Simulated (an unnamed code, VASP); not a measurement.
# Cross-check of Ta2CS2 (Ta2CS2 MXene, 3 layers, AB) between VASP and the unnamed code, part 2 of 2

One calculation is typed for both programs; each brings its own data sets. How far apart do they land? The structure shown is the start of the unnamed-code relaxation below; VASP solves that cell, so the two are compared at the walk's first step.

VASP 6.6.1 and the unnamed code.

So far: The starting structure; the unnamed code: relaxation, LDA.

## Step 3: VASP: single point, LDA, start cell

Level of this step: LDA; plane waves and PAW (S, Ta_pv, C) (VASP).

The same cell, functional (in two slightly different forms), mesh and smearing now go to VASP, with its own data sets.

Lines of VASP's logs that name or quote its potential files are left out.

Input file INCAR:

```
SYSTEM = Ta2CS2
PREC = Accurate
ENCUT = 520
EDIFF = 1E-06
NELM = 120
ISMEAR = -1
SIGMA = 0.05
LREAL = .FALSE.
ALGO = Normal
GGA = PW92
NBANDS = 72
LASPH = .TRUE.
LORBIT = 11
LWAVE = .FALSE.
LCHARG = .FALSE.
ISIF = 2
LDIPOL = .TRUE.
IDIPOL = 3
DIPOL = 0.5 0.5 0.5
LVHAR = .TRUE.
GGA_COMPAT = .FALSE.
NELMDL = -8
KPAR = 4
```

Input file POSCAR:

```
Ta2CS2
1.0
    3.2260800000      0.0000000000      0.0000000000
   -1.6130400000      2.7938670000      0.0000000000
    0.0000000000      0.0000000000     79.6491940000
S Ta C
6 6 3
Direct
    0.3333333333      0.6666666667      0.3471472668
    0.6666666667      0.3333333333      0.4239389792
    0.6666666667      0.3333333333      0.4616041438
    0.0000000000      0.0000000000      0.5383958562
    0.3333333333      0.6666666667      0.5760610208
    0.6666666667      0.3333333333      0.6528527332
    0.6666666667      0.3333333333      0.3695614798
    0.3333333333      0.6666666667      0.4015247662
    0.0000000000      0.0000000000      0.4840183568
    0.6666666667      0.3333333333      0.5159816432
    0.6666666667      0.3333333333      0.5984752338
    0.3333333333      0.6666666667      0.6304385202
    0.0000000000      0.0000000000      0.3855431230
    0.3333333333      0.6666666667      0.5000000000
    0.0000000000      0.0000000000      0.6144568770
```

Input file KPOINTS:

```
Automatic mesh
0
Gamma
10 10 1
0 0 0
```

The projector-augmented-wave data sets are S, Ta_pv and C (LDA family, release 64).

Run with:

```console
$ mpirun -np 4 vasp_std
```

Numbers of over 12 decimals in the logs are rounded to 6 here.

The program printed:

```text
[banner, memory and clock lines left out]
running    4 mpi-ranks, on    1 nodes
 distrk:  each k-point on    1 cores,    4 groups
 distr:  one band on    1 cores,    1 groups

 POSCAR found type information on POSCAR S TaC
 POSCAR found :  3 types and      15 ions
|                                                                             |
|               ----> ADVICE to this user running VASP <----                  |
|                                                                             |
|     You enforced a specific xc type in the INCAR file but a different       |
|     [... a line on the potential file left out ...]
|     I HOPE YOU KNOW WHAT YOU ARE DOING!                                     |
|                                                                             |

 LDA part: xc-table for (Slater(with rela. corr.)+PW92), standard interpolation
|                                                                             |
|           W    W    AA    RRRRR   N    N  II  N    N   GGGG   !!!           |
|           W    W   A  A   R    R  NN   N  II  NN   N  G    G  !!!           |
|           W    W  A    A  R    R  N N  N  II  N N  N  G       !!!           |
|           W WW W  AAAAAA  RRRRR   N  N N  II  N  N N  G  GGG   !            |
|           WW  WW  A    A  R   R   N   NN  II  N   NN  G    G                |
|           W    W  A    A  R    R  N    N  II  N    N   GGGG   !!!           |
|                                                                             |
|     One of the lattice vectors is very long (>50 A), but AMIN is rather     |
|     large. This can spoil convergence since charge sloshing might occur     |
|     along the long lattice vector. If problems with convergence are         |
|     observed, try to decrease AMIN to a smaller value (e.g. 0.01).          |
|     Note: This warning only applies if the self-consistency cycle is        |
|     used.                                                                   |
|                                                                             |

 POSCAR, INCAR and KPOINTS ok, starting setup
 FFT: planning ... GRIDC
 FFT: planning ... GRID_SOFT
 FFT: planning ... GRID
 WAVECAR not read
 entering main loop
       N       E                     dE             d eps       ncg     rms          rms(c)
DAV:   1     0.893730293077E+03    0.89373E+03   -0.55265E+04  2584   0.129E+03
DAV:   2    -0.726197690307E+02   -0.96635E+03   -0.94557E+03  2600   0.304E+02
DAV:   3    -0.159632040704E+03   -0.87012E+02   -0.85361E+02  2368   0.844E+01
DAV:   4    -0.163671132449E+03   -0.40391E+01   -0.39873E+01  2720   0.184E+01
DAV:   5    -0.163812925663E+03   -0.14179E+00   -0.14148E+00  2656   0.335E+00
DAV:   6    -0.163819661667E+03   -0.67360E-02   -0.67298E-02  2760   0.686E-01
DAV:   7    -0.163819957899E+03   -0.29623E-03   -0.29608E-03  2704   0.140E-01
DAV:   8    -0.163819973225E+03   -0.15326E-04   -0.15320E-04  2728   0.295E-02    0.483E+01
DAV:   9    -0.149261667803E+03    0.14558E+02   -0.79048E+01  2456   0.272E+01    0.239E+01
DAV:  10    -0.150685242879E+03   -0.14236E+01   -0.16562E+01  2568   0.137E+01    0.892E+00
DAV:  11    -0.139557088239E+04   -0.12449E+04   -0.10344E+04  3160   0.135E+02    0.413E+02
DAV:  12    -0.139234021731E+04    0.32307E+01   -0.15636E+03  2952   0.965E+01    0.443E+02
DAV:  13    -0.133294962463E+04    0.59391E+02   -0.33868E+02  3248   0.325E+01    0.810E+02
DAV:  14    -0.677131190776E+03    0.65582E+03   -0.28081E+02  2984   0.323E+01    0.788E+01
[...]
DAV:  45    -0.148453299721E+03    0.40218E-02   -0.28807E-03  2384   0.145E-01    0.192E+00
DAV:  46    -0.148442942271E+03    0.10357E-01   -0.27382E-03  2888   0.177E-01    0.188E+00
DAV:  47    -0.148407408063E+03    0.35534E-01   -0.10117E-02  2344   0.257E-01    0.185E+00
DAV:  48    -0.148396827684E+03    0.10580E-01   -0.48852E-03  2496   0.216E-01    0.182E+00
DAV:  49    -0.148392860557E+03    0.39671E-02   -0.13552E-03  2416   0.931E-02    0.181E+00
DAV:  50    -0.148392706572E+03    0.15398E-03   -0.79874E-05  2600   0.240E-02    0.181E+00
DAV:  51    -0.148393226380E+03   -0.51981E-03   -0.26170E-05  2168   0.176E-02    0.181E+00
DAV:  52    -0.148393226232E+03    0.14762E-06   -0.21902E-06  1816   0.419E-03
   1 F= -.14839323E+03 E0= -.14837745E+03  d E =-.315592E-01
```

Parts of OUTCAR (step 3):

```text
ion  position               nearest neighbor table
   1  0.333  0.667  0.347-   7 2.58   7 2.58   7 2.58
   2  0.667  0.333  0.424-   8 2.58   8 2.58   8 2.58
   3  0.667  0.333  0.462-   9 2.58   9 2.58   9 2.58
   4  0.000  0.000  0.538-  10 2.58  10 2.58  10 2.58
   5  0.333  0.667  0.576-  11 2.58  11 2.58  11 2.58
   6  0.667  0.333  0.653-  12 2.58  12 2.58  12 2.58
   7  0.667  0.333  0.370-  13 2.26  13 2.26  13 2.26   1 2.58   1 2.58   1 2.58   8 3.15   8 3.15
                             8 3.15
   8  0.333  0.667  0.402-  13 2.26  13 2.26  13 2.26   2 2.58   2 2.58   2 2.58   7 3.15   7 3.15
                             7 3.15
   9  0.000  0.000  0.484-  14 2.26  14 2.26  14 2.26   3 2.58   3 2.58   3 2.58  10 3.15  10 3.15
                            10 3.15
  10  0.667  0.333  0.516-  14 2.26  14 2.26  14 2.26   4 2.58   4 2.58   4 2.58   9 3.15   9 3.15
                             9 3.15
  11  0.667  0.333  0.598-  15 2.26  15 2.26  15 2.26   5 2.58   5 2.58   5 2.58  12 3.15  12 3.15
                            12 3.15
  12  0.333  0.667  0.630-  15 2.26  15 2.26  15 2.26   6 2.58   6 2.58   6 2.58  11 3.15  11 3.15
                            11 3.15
  13  0.000  0.000  0.386-   8 2.26   7 2.26   8 2.26   7 2.26   7 2.26   8 2.26
  14  0.333  0.667  0.500-  10 2.26   9 2.26   9 2.26  10 2.26   9 2.26  10 2.26
  15  0.000  0.000  0.614-  12 2.26  11 2.26  12 2.26  11 2.26  11 2.26  12 2.26

  LATTYP: Found a hexagonal cell.
 ALAT       =     3.2260800000
 C/A-ratio  =    24.6891564995

 Subroutine GETGRP returns: Found  6 space group operations
 (whereof  6 operations were pure point group operations)

The static configuration has the point symmetry C_3v.

 Found     14 irreducible k-points:

   k-points           NKPTS =     14   k-points in BZ     NKDIM =     14   number of bands    NBANDS=     72

   dimension x,y,z NGX =    24 NGY =   24 NGZ =  600
   dimension x,y,z NGXF=    48 NGYF=   48 NGZF= 1200

   ENCUT  =  520.0 eV  38.22 Ry    6.18 a.u.   6.00  6.00148.09*2*pi/ulx,y,z

   NELECT =     114.0000    total number of electrons

 k-points in reciprocal lattice and weights: Automatic mesh
   0.00000000  0.00000000  0.00000000       0.010
   0.10000000 -0.00000000  0.00000000       0.060
   0.20000000 -0.00000000  0.00000000       0.060
   0.30000000 -0.00000000  0.00000000       0.060
   0.40000000 -0.00000000  0.00000000       0.060
   0.50000000 -0.00000000  0.00000000       0.030
   0.10000000  0.10000000  0.00000000       0.060
   0.20000000  0.10000000  0.00000000       0.120
   0.30000000  0.10000000  0.00000000       0.120
[...]
0.40000000  0.20000000  0.00000000       0.060
   0.30000000  0.30000000  0.00000000       0.060

 dipolmoment           0.000000      0.000000      0.089687 electrons x Angstroem

 average (electrostatic) potential at core
       1 -93.4612       2 -93.4684       3 -93.4321       4 -93.4954       5 -93.5669
       6 -93.5517       7 -45.4481       8 -45.4465       9 -45.3564      10 -45.4050
      11 -45.4875      12 -45.4952      13 -60.8034      14 -60.7525      15 -60.9190

 E-fermi :  -1.4842

 k-point     1 :       0.0000    0.0000    0.0000
  band No.  band energies     occupation
    ...
     53      -1.8006      1.99643
     54      -1.7405      1.98818
     55      -1.7405      1.98818
     56      -1.6857      1.96503
     57      -1.6857      1.96503
     58      -1.3823      0.23055
     59      -1.3823      0.23054
     60      -1.3394      0.10466
     61      -1.3394      0.10466
     62      -1.2328      0.01300
    ...

 k-point     2 :       0.1000   -0.0000    0.0000
  band No.  band energies     occupation
    ...
     53      -2.3242      2.00000
     54      -2.2991      2.00000
     55      -2.2385      2.00000
     56      -2.1451      2.00000
     57      -1.9293      1.99973
     58      -1.2558      0.02051
     59      -1.1743      0.00405
     60      -1.0303      0.00023
     61      -0.9813      0.00009
     62      -0.9772      0.00008
    ...

 k-point     3 :       0.2000   -0.0000    0.0000
  band No.  band energies     occupation
    ...
     53      -2.7157      2.00000
     54      -2.6738      2.00000
     55      -2.6148      2.00000
     56      -2.5694      2.00000
     57      -2.5392      2.00000
     58      -1.1468      0.00234
     59      -0.9828      0.00009
     60      -0.7390      0.00000
     61      -0.6782      0.00000
     62      -0.6772      0.00000
    ...

  Total      -14.8333195    -14.8333170    -43.2075371     -0.0000000      0.0000000      0.0000000
  in kB      -33.1044737    -33.1044682    -96.4290410     -0.0000000      0.0000000      0.0000000
  external PRESSURE =     -54.2126610 kB  Pullay stress =       0.0000000 kB

  energy-cutoff  :      520.00
  volume of cell :      717.90
      direct lattice vectors                 reciprocal lattice vectors
     3.226080000  0.000000000  0.000000000     0.309973714  0.178963422  0.000000000
    -1.613040000  2.793867000  0.000000000     0.000000000  0.357926845  0.000000000
     0.000000000  0.000000000 79.649194000     0.000000000  0.000000000  0.012555055

 POSITION                                       TOTAL-FORCE (eV/Angst)
 -----------------------------------------------------------------------------------
     -0.00000      1.86258     27.65000         0.000000     -0.000000      2.298292
      1.61304      0.93129     33.76640         0.000000      0.000000     -2.512588
      1.61304      0.93129     36.76640        -0.000000      0.000000      2.493322
      0.00000      0.00000     42.88280         0.000000      0.000000     -2.248835
     -0.00000      1.86258     45.88280        -0.000000      0.000000      2.248454
      1.61304      0.93129     51.99919        -0.000000      0.000000     -2.300138
      1.61304      0.93129     29.43527         0.000000      0.000000      0.123614
     -0.00000      1.86258     31.98112         0.000000      0.000000     -0.150502
      0.00000      0.00000     38.55167         0.000000     -0.000000      0.092322
      1.61304      0.93129     41.09752        -0.000000      0.000000     -0.036910
      1.61304      0.93129     47.66807         0.000000     -0.000000      0.189921
     -0.00000      1.86258     50.21392        -0.000000      0.000000     -0.211770
      0.00000      0.00000     30.70820        -0.000000      0.000000     -0.041616
     -0.00000      1.86258     39.82460        -0.000000      0.000000      0.043100
      0.00000      0.00000     48.94100        -0.000000      0.000000      0.013334
 -----------------------------------------------------------------------------------
    total drift:                                0.000000     -0.000000      0.027425

  FREE ENERGIE OF THE ION-ELECTRON SYSTEM (eV)
  ---------------------------------------------------
  free  energy   TOTEN  =      -148.3932262321 eV

  energy  without entropy=     -148.3616669899  energy(sigma->0) =     -148.37744661

 vacuum level on the upper side and lower side of the slab         4.664         2.945

 total charge
# of ion       s       p       d       tot
------------------------------------------
    1        1.363   2.297   0.000   3.659
    2        1.370   2.285   0.000   3.655
    3        1.369   2.284   0.000   3.653
    4        1.366   2.292   0.000   3.658
    5        1.367   2.301   0.000   3.667
    6        1.365   2.308   0.000   3.673
    7        0.287   6.211   2.315   8.812
    8        0.287   6.210   2.307   8.805
    9        0.287   6.210   2.288   8.785
   10        0.287   6.210   2.308   8.805
   11        0.287   6.210   2.322   8.819
   12        0.287   6.211   2.329   8.826
   13        0.852   1.528   0.000   2.381
   14        0.853   1.527   0.000   2.380
   15        0.853   1.538   0.000   2.392
--------------------------------------------------
tot         12.478  55.622  13.870  81.970

[... 3 further parts left out ...]
```

## Step 4: Side by side

Known differences besides the potentials themselves: the unnamed code cuts the interaction across the vacuum, VASP repeats the sheet with a dipole correction (LDIPOL); the data sets hold 126 valence electrons in the unnamed code (on its default PAW (the set named soft_2) files) and 114 in VASP; the cutoff is 420 eV in the unnamed code and 520 eV in VASP; VASP's log shows a relativistic correction to its local exchange, the unnamed code's none. Total energies have different zeros and are not compared.

Forces on 10 of the 15 atoms, those with the largest forces and the largest differences (eV/Å; atoms numbered as in POSCAR):

```
atom       unnamed x, y, z          VASP x, y, z
  S1   0.000, 0.000, 2.325   0.000, 0.000, 2.298
  S2  0.000, 0.000, -2.526  0.000, 0.000, -2.513
  S3   0.000, 0.000, 2.524   0.000, 0.000, 2.493
  S4  0.000, 0.000, -2.272  0.000, 0.000, -2.249
  S5   0.000, 0.000, 2.263   0.000, 0.000, 2.248
  S6  0.000, 0.000, -2.313  0.000, 0.000, -2.300
 Ta8  0.000, 0.000, -0.204  0.000, 0.000, -0.151
 Ta9   0.000, 0.000, 0.198   0.000, 0.000, 0.092
Ta10  0.000, 0.000, -0.152  0.000, 0.000, -0.037
Ta12  0.000, 0.000, -0.191  0.000, 0.000, -0.212
```

The forces differ by 27 meV/Å r.m.s., which is 3.2 % of the r.m.s. force of 0.861 eV/Å (both taken over all components). VASP's last cycles still show a density residual of 2e-01, so its state may not be settled. Where the cell holds vacuum, a pressure given here is an average over it and none of the material.

## Step 5: Outcome

```json
{
  "r.m.s. force difference (single point, LDA, start cell)": "3.2 % of the r.m.s. force"
}
```

**Reading.** The r.m.s. force difference is 3.2 % of the r.m.s. force (single point, LDA, start cell), beyond the 3 % picked in this series as the mark of a large difference. The data sets hold unlike numbers of valence electrons (126 in the unnamed code and 114 in VASP), so part of the differences may come from the potentials. What causes the difference of the single point, LDA, start cell pair stays open here. VASP runs on this material, other cells and data sets included, that failed, so that no pair exists: single point, LDA (timeout). Such differences can come from data sets, numerical settings and the points named under the comparisons, not from the functional's error against experiment.

## A fault in the set-up: the electronic cycle stopped too early

The electronic cycle of VASP's single point in step 3 ended like this:

```text
DAV:  50    -0.148392706572E+03    0.15398E-03   -0.79874E-05  2600   0.240E-02    0.181E+00
DAV:  51    -0.148393226380E+03   -0.51981E-03   -0.26170E-05  2168   0.176E-02    0.181E+00
DAV:  52    -0.148393226232E+03    0.14762E-06   -0.21902E-06  1816   0.419E-03
```

It met EDIFF = 1e-06 eV while the density's residual, rms(c) in the last column, was still 0.18. EDIFF only tests the change in energy from one step to the next, and that can pause while the density is still moving.

The rerun has a tighter EDIFF. Changes to INCAR:

```diff
-EDIFF = 1E-06
+EDIFF = 1E-09
-NELM = 120
+NELM = 300
```

Started by `mpirun -np 16 vasp_std`, it ends with:

```text
DAV: 141    -0.148383976757E+03   -0.23101E-08    0.42321E-09  1128   0.681E-06    0.288E-06
DAV: 142    -0.148383976759E+03   -0.15843E-08    0.42449E-09  1128   0.383E-06    0.243E-06
DAV: 143    -0.148383976759E+03   -0.42564E-09    0.42400E-09  1128   0.249E-06
   1 F= -.14838398E+03 E0= -.14836764E+03  d E =-.326830E-01
```

The runs side by side:

| run | EDIFF (eV) | last rms(c) | energy (eV) | largest force (eV/Å) |
| --- | --- | --- | --- | --- |
| first run | 1e-06 | 1.8e-01 | -148.3774 | 2.513 |
| the same again | 1e-06 | 4.6e-03 | -148.3676 | 2.510 |
| test | 1e-08 | 2.0e-06 | -148.3676 | 2.510 |
| rerun | 1e-09 | 2.4e-07 | -148.3676 | 2.510 |

The last step of the series changes these results by at most 0.0001 eV and 0.001 eV/Å, which is about how well the rerun is converged in this setting. The first run was on 4 MPI ranks of AMD EPYC 7R43 (Zen 3), shared host. The new runs used another build of VASP 6.6.1, on 16 MPI ranks of AMD EPYC (Zen 4) in a virtual machine, shared host.

Single force components change by up to 0.079 eV/Å. These values supersede the first ones. Other numbers and conclusions above still rest on the first settings, and may be off too.

The r.m.s. difference from the unnamed code's forces goes from 27 to 15 meV/Å.

[Lines on the potential files, build, host, timing and source positions are cut from VASP's logs without a mark.]

[Logs are printed without paths, hosts, clocks, repeated set-up lines and the standing remarks that a program may print on its own settings, such as how far it seeks lower states.]

[Hosts, paths, dates, database ids (printed as entryN), source tags and the programs' standing remarks are cut or masked in the printed files.]

[VASP runs that did not converge can be left out without a line of their own.]
